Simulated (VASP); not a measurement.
# Sn3H (P-6m2) in VASP: a series of runs, part 2 of 2

VASP 6.6.1.

## (4) Relaxation of cell and atoms, PBE

This run uses another cell than the first one, of 28.28 Å³/atom.

The input, INCAR:

```
PREC = Accurate
ENCUT = 600
EDIFF = 1E-6
ISMEAR = 0
SIGMA = 0.1
LREAL = F
LASPH = T
NELM = 100
ALGO = Normal
ISIF = 3
LWAVE = F
LCHARG = F
GGA = PE
IBRION = 2
NSW = 90
EDIFFG = -0.04
```

The input, KPOINTS:

```
Automatic mesh
0
Gamma
  6 6 2
```

The input, POSCAR:

```
Sn3H
1.0
    3.4701126800      0.0000000000      0.0000000000
   -1.7350563400      3.0052057400      0.0000000000
    0.0000000000      0.0000000000     10.8462251500
Sn H
3 1
Direct
    0.0000000000      0.0000000000      0.0000000000
    0.6666666700      0.3333333300      0.7309134000
    0.6666666700      0.3333333300      0.2690866000
    0.0000000000      0.0000000000      0.5000000000
```

Potentials or basis: VASP PAW PBE potentials, release 64 (Sn_d, H).

Launch:

```sh
> cat potpaw_PBE.64/Sn_d/POTCAR potpaw_PBE.64/H/POTCAR > POTCAR
> mpirun -np 1 vasp_std > vasp.out
```

OUTCAR:

```text
PREC = Accurate
   ENCUT = 600
   EDIFF = 1E-6
   ISMEAR = 0
   LREAL = F
   LASPH = T
   NELM = 100
   ISIF = 3
   GGA = PE
   IBRION = 2
   NSW = 90
   EDIFFG = -0.04

 ion  position               nearest neighbor table
   1  0.000  0.000  0.000-   2 3.54   3 3.54   2 3.54   3 3.54   2 3.54   3 3.54
   2  0.667  0.333  0.731-   1 3.54   1 3.54   1 3.54
   3  0.667  0.333  0.269-   1 3.54   1 3.54   1 3.54
   4  0.000  0.000  0.500-

  LATTYP: Found a hexagonal cell.
 ALAT       =     3.4701126800
 C/A-ratio  =     3.1256118029

  Lattice vectors:

 A1 = (   3.4701126800,   0.0000000000,   0.0000000000)
 A2 = (  -1.7350563400,   3.0052057400,   0.0000000000)
 A3 = (   0.0000000000,   0.0000000000,  10.8462251500)

Analysis of symmetry for initial positions (statically):
=====================================================================
 Subroutine PRICEL returns:
 Original cell was already a primitive cell.

 Routine SETGRP: Setting up the symmetry group for a
 hexagonal supercell.

 Subroutine GETGRP returns: Found 12 space group operations
 (whereof 12 operations were pure point group operations)
 out of a pool of 24 trial point group operations.

The static configuration has the point symmetry D_3h.

Analysis of symmetry for dynamics (positions and initial velocities):
=====================================================================
 Subroutine PRICEL returns:
 Original cell was already a primitive cell.

 Routine SETGRP: Setting up the symmetry group for a
 hexagonal supercell.

 Subroutine GETGRP returns: Found 12 space group operations
 (whereof 12 operations were pure point group operations)
 out of a pool of 24 trial point group operations.

The dynamic configuration has the point symmetry D_3h.

 Subroutine INISYM returns: Found 12 space group operations
 (whereof 12 operations are pure point group operations),
 and found     1 'primitive' translations

----------------------------------------------------------------------------------------

[... 86 lines left out ...]
   LREAL  =      F    real-space projection
   EDIFFG = -.4E-01   stopping-criterion for IOM
   NSW    =     90    number of steps for IOM
   IBRION =      2    ionic relax: 0-MD 1-quasi-New 2-CG
   NFREE  =      1    steps in history (QN), initial steepest desc. (CG)
   ISIF   =      3    stress and relaxation
   ISYM   =      2    0-nonsym 1-usesym 2-fastsym
   POTIM  = 0.5000    time-step for ionic-motion
   TEBEG  =    0.0;   TEEND  =   0.0 temperature during run
   PSTRESS=    0.0 pullay stress
   NELECT =      43.0000    total number of electrons
   NUPDOWN=      -1.0000    fix difference up-down
   EMIN   =  10.00;   EMAX   =-10.00  energy-range for DOS
   EFERMI =   0.00;   METHOD = LEGACY
   ISMEAR =     0;   SIGMA  =   0.10  broadening in eV -4-tet -1-fermi 0-gaus
   EFERMI_NEDOS =   21; number of points for ismear=-14 and -15
   IALGO  =     38    algorithm
   IMIX   =      4    mixing-type and parameters
     AMIX     =   0.40;   BMIX     =  1.00
     AMIX_MAG =   1.60;   BMIX_MAG =  1.00
  volume/ion in A,a.u.               =      28.28       190.82
  Fermi-wavevector in a.u.,A,eV,Ry     =   1.185948  2.241116 19.136211  1.406472
  Thomas-Fermi vector in A             =   2.322131
   LORBIT       =      0    0 simple, 1 ext, 2 COOP (PROOUT), +10 PAW based schemes
   GGA     = PE    functional components
   LHFCALC =     F    Hartree Fock is set to
   AEXX    =    0.0000 exact exchange contribution
   IVDW    =     0    specifies the selected vdW correction
   LEPSILON=     F    determine dielectric tensor
   LRPA    =     F    only Hartree local field effects (RPA)
 conjugate gradient relaxation of ions
 non-spin polarized calculation
 Gauss-broadening in eV      SIGMA  =   0.10
  energy-cutoff  :      600.00
  volume of cell :      113.11
 maximum number of plane-waves:      3810
 NGX is ok and might be reduce to    28

--------------------------------------- Ionic step        1  -------------------------------------------

 number of electron      43.0000005 magnetization

 Free energy of the ion-electron system (eV)
  ---------------------------------------------------
  ext. energy  EPLUGINS =         0.00000000
  ---------------------------------------------------
  free energy    TOTEN  =       -12.57850569 eV

  energy without entropy =      -12.56393805  energy(sigma->0) =      -12.57122187

 E-fermi :   4.8294     XC(G=0):  -9.0046

 val. band max:        4.6721479073   @ k =   0.0000   0.0000   0.5000
 cond. band min:       4.8781896074   @ k =   0.1667   0.1667   0.0000
 fundamental gap:      0.2060417000
 Fermi energy:         4.8294112298
[... 899 lines left out ...]
     24       6.5620      1.99999
     25       7.1013      0.00126

[... ionic steps 4 to 18 ...]

--------------------------------------- Ionic step       19  -------------------------------------------

 number of electron      43.0000001 magnetization

------------------------ aborting loop because EDIFF is reached ----------------------------------------
[... 71 lines left out ...]
--------------------------------------- Ionic step       21  -------------------------------------------

 number of electron      42.9999998 magnetization

 Free energy of the ion-electron system (eV)
  ---------------------------------------------------
  ext. energy  EPLUGINS =         0.00000000
  ---------------------------------------------------
  free energy    TOTEN  =       -13.72239301 eV

  energy without entropy =      -13.71720379  energy(sigma->0) =      -13.71979840

 E-fermi :   7.5447     XC(G=0): -10.2141

 val. band max:        7.5176675716   @ k =   0.3333  -0.0000   0.0000
 cond. band min:       7.6627374559   @ k =   0.5000   0.0000   0.0000
 fundamental gap:      0.1450698843
 Fermi energy:         7.5447429452
[... 421 lines left out ...]
  FREE ENERGIE OF THE ION-ELECTRON SYSTEM (eV)
  ---------------------------------------------------
  free  energy   TOTEN  =       -13.7223930071 eV

  energy  without entropy=      -13.7172037856  energy(sigma->0) =      -13.71979840

 reached required accuracy - stopping structural energy minimisation
```

CONTCAR:

```text
Sn3H
   1.00000000000000
     3.3445700895381081    0.0000000000000000    0.0000000000000000
    -1.6722850447690540    2.8964826667322825    0.0000000000000000
     0.0000000000000000    0.0000000000000000    9.0347982729130063
  Sn              H
     3     1
Direct
     0.0000000000000000    0.0000000000000000    0.0000000000000000
     0.6666666699999979    0.3333333300000021    0.6725262253035039
     0.6666666699999979    0.3333333300000021    0.3274737746964961
     0.0000000000000000    0.0000000000000000    0.5000000000000000

  0.00000000E+00  0.00000000E+00  0.00000000E+00
  0.00000000E+00  0.00000000E+00  0.00000000E+00
  0.00000000E+00  0.00000000E+00  0.00000000E+00
  0.00000000E+00  0.00000000E+00  0.00000000E+00
```

It took 4.9 min on 1 thread of Intel Xeon 6975P-C (Granite Rapids), shared host; peak memory 0.28 GiB.

Results:

- Free energy: -13.7224 eV
- Relaxed volume: 21.88 Å³/atom
- Relaxed cell: a = 3.345 Å, b = 3.345 Å, c = 9.035 Å, α = 90.00°, β = 90.00°, γ = 120.00°
- Space group after relaxing (to 0.1 Å): P-6m2 (No. 187)
- Energy gained by relaxing: 286.0 meV/atom
- Ionic steps: 21
- Pressure after relaxing: 0.1 GPa
- Largest force after relaxing: 0.019 eV/Å

Forces in eV/Å, atoms in the order of the input:
```
Sn   0.000  0.000  0.000
Sn   0.000  0.000 -0.019
Sn   0.000  0.000  0.019
H    0.000  0.000  0.000
```

Step by step:
```
step  energy change (eV)  largest force (eV/Å)  pressure (GPa)  volume (Å³)
   1              0.0000                0.5413           -4.97       113.11
   2             -0.3466                0.8268           -1.59        99.35
   3             -0.3901                0.9610            0.56        93.97
   4             -0.5039                0.8519            0.57        92.82
   5             -0.8225                0.7316            0.84        89.24
   6             -0.8476                1.4465            5.26        81.58
   7             -0.9435                0.6752            1.09        87.14
   8             -1.0747                0.3476            1.94        84.40
   9             -1.0636                0.1539            3.10        83.06
  10             -1.0817                0.2152            2.28        83.91
  11             -1.0591                0.1092           -2.62        93.37
  12             -1.1132                0.0668           -0.12        87.86
  13             -1.1132                0.0710           -0.09        87.75
  14             -1.1132                0.0737           -0.04        87.68
  15             -1.1170                0.0798           -0.10        87.79
  16             -1.1244                0.1263           -0.32        87.93
  17             -1.1405                0.1310           -0.36        88.16
  18             -1.1405                0.1368           -0.39        88.14
  19             -1.1427                0.0745            0.06        87.54
  20             -1.1427                0.0722            0.06        87.52
  21             -1.1439                0.0192            0.05        87.52
```

Final structure:
```
Sn H
1.0
     3.34457    0.00000    0.00000
    -1.67229    2.89648    0.00000
     0.00000    0.00000    9.03480
Sn H
3 1
Direct
  0.00000 0.00000 0.00000
  0.66667 0.33333 0.67253
  0.66667 0.33333 0.32747
  0.00000 0.00000 0.50000
```

Caveat: the volume moved by over 15 % at a fixed basis, so the end points are rough; the highest band isn't always empty, so the run may have too few bands; spin-orbit coupling is left out, which moves the levels of the heavy elements.

## (5) Single point, PBE

The input, INCAR:

```
SYSTEM = Sn3H
  PREC = Accurate
  ENCUT = 520
  EDIFF = 1E-6
  ISMEAR = 0
  SIGMA = 0.1
  LREAL = .False.
  LASPH = .True.
  NELM = 100
  ALGO = Normal
  ISIF = 2
  LWAVE = .False.
  LCHARG = .False.
  GGA = PE
  NBANDS = 30
```

The input, KPOINTS:

```
regular mesh
0
Gamma
  18 18 6
  0 0 0
```

The input, POSCAR:

```
Sn3H
1.0
    3.3446813655      0.0000000000      0.0000000000
   -1.6723406828      2.8965790301      0.0000000000
    0.0000000000      0.0000000000      9.0580263006
Sn H
3 1
Direct
    0.0000000000      0.0000000000      0.0000000000
    0.6666666667      0.3333333333      0.6795985381
    0.6666666667      0.3333333333      0.3204014619
    0.0000000000      0.0000000000      0.5000000000
```

Launch:

```sh
> cat potpaw_PBE.64/Sn_d/POTCAR potpaw_PBE.64/H/POTCAR > POTCAR
> mpirun -np 1 vasp_std > vasp.out
```

It took 2.5 min on 1 thread of Intel Xeon 6975P-C (Granite Rapids), shared host; peak memory 0.43 GiB.

It converged, with:

```yaml
Free_energy: -13.7312 eV
Pressure: -0.1 GPa
Largest_force: 0.004 eV/Å
Band_gap_on_the_k_mesh: zero (an odd number of electrons rules out a gap without spin polarisation)
```

Forces in eV/Å, atoms in the order of the input:
```
Sn   0.000  0.000  0.000
Sn   0.000  0.000  0.004
Sn   0.000  0.000 -0.004
H    0.000  0.000  0.000
```

Levels at points of the mesh, in eV from the Fermi level:
```tsv
k point	band 20	band 21	band 22	band 23	band 24	band 25
(0.00, 0.00, 0.00)	-2.45	4.26	5.38	6.16	6.16	7.32
(0.50, 0.00, 0.00)	-3.41	-3.37	0.12	1.38	1.71	2.56
(0.00, 0.00, 0.50)	0.74	1.48	5.41	6.45	6.45	6.64
(0.50, 0.00, 0.50)	-3.01	-2.14	-1.80	0.26	2.98	2.99
```

Caveat: spin-orbit coupling is left out, which moves the levels of the heavy elements.

## (6) Overview

```csv
task,cell,k mesh,cutoff (eV),gap on the mesh (eV),pressure (GPa),largest force (eV/Å)
single point,"a = 3.356, b = 3.356, c = 8.980 Å, angles 90.0, 90.0, 120.0°, 4 atoms, atomic positions A",6 × 6 × 2,520,none,-0.1,-
single point,"a = 3.470, b = 3.470, c = 10.846 Å, angles 90.0, 90.0, 120.0°, 4 atoms, atomic positions B",6 × 6 × 2,520,none,-5.0,0.54
relaxation of cell and atoms,"relaxed from a = 3.470, b = 3.470, c = 10.846 Å, angles 90.0, 90.0, 120.0°, 4 atoms, atomic positions B",6 × 6 × 2,600,-,0.1,0.02
single point,"a = 3.345, b = 3.345, c = 9.058 Å, angles 90.0, 90.0, 120.0°, 4 atoms, atomic positions C",18 × 18 × 6,520,none,-0.1,-
```

Alike in all rows: level PBE; potentials or basis VASP PAW PBE potentials, release 64 (Sn_d, H); no spin polarisation; smearing gaussian 0.1 eV.

Caveats: some runs use coarse meshes; spin-orbit coupling is left out, which moves the levels of the heavy elements; the cell stands under tension (at least some runs); the volume moved by over 15 % at a fixed basis, so the end points are rough (at least some runs); the highest band isn't always empty, so the run may have too few bands (at least some runs).

Absolute energies hang on the potentials; compare differences alone.

The gap in the log of VASP goes by the Fermi energy; the results here count the filled bands.

Checking the settings:

There is a warning in the output of one of the VASP runs behind these results (Sn3H, PBE, 6×6×2 mesh):

```
Your highest band is occupied at some k-points! Unless you are
performing a calculation for an insulator or semiconductor, without
unoccupied bands, you have included TOO FEW BANDS!! Please increase
the parameter NBANDS in file INCAR to ensure that the highest band
is unoccupied at all k-points. It is always recommended to include
a few unoccupied bands to accelerate the convergence of
molecular-dynamics runs (even for insulators or semiconductors),
since the presence of unoccupied bands improves wavefunction
prediction and helps to suppress 'band-crossings'.
```

With 25 bands the highest one wasn't always empty. A run without an empty band can't tell whether further states should be occupied, and if they should, its results are off.

So the calculation was run again with this line in the INCAR, all else as before:

```
NBANDS = 35
```

The warning no longer appears.

|  | first run | second run |
| --- | --- | --- |
| energy per atom, σ → 0 (eV) | -3.4299 | -3.4315 |
| relaxed volume per atom (Å³) | 21.88 | 21.88 |
| relaxed length of the first cell vector (Å) | 3.345 | 3.355 |
| relaxed length of the third cell vector (Å) | 9.035 | 8.976 |

The relaxed cell differs a little between the runs, which may also reflect where each relaxation stopped.

Both runs used VASP 6.6.1, the later one in a build with local bug fixes that don't change this comparison. The second took 13 min on one core of an Intel Xeon Platinum 8375C, on a shared host.
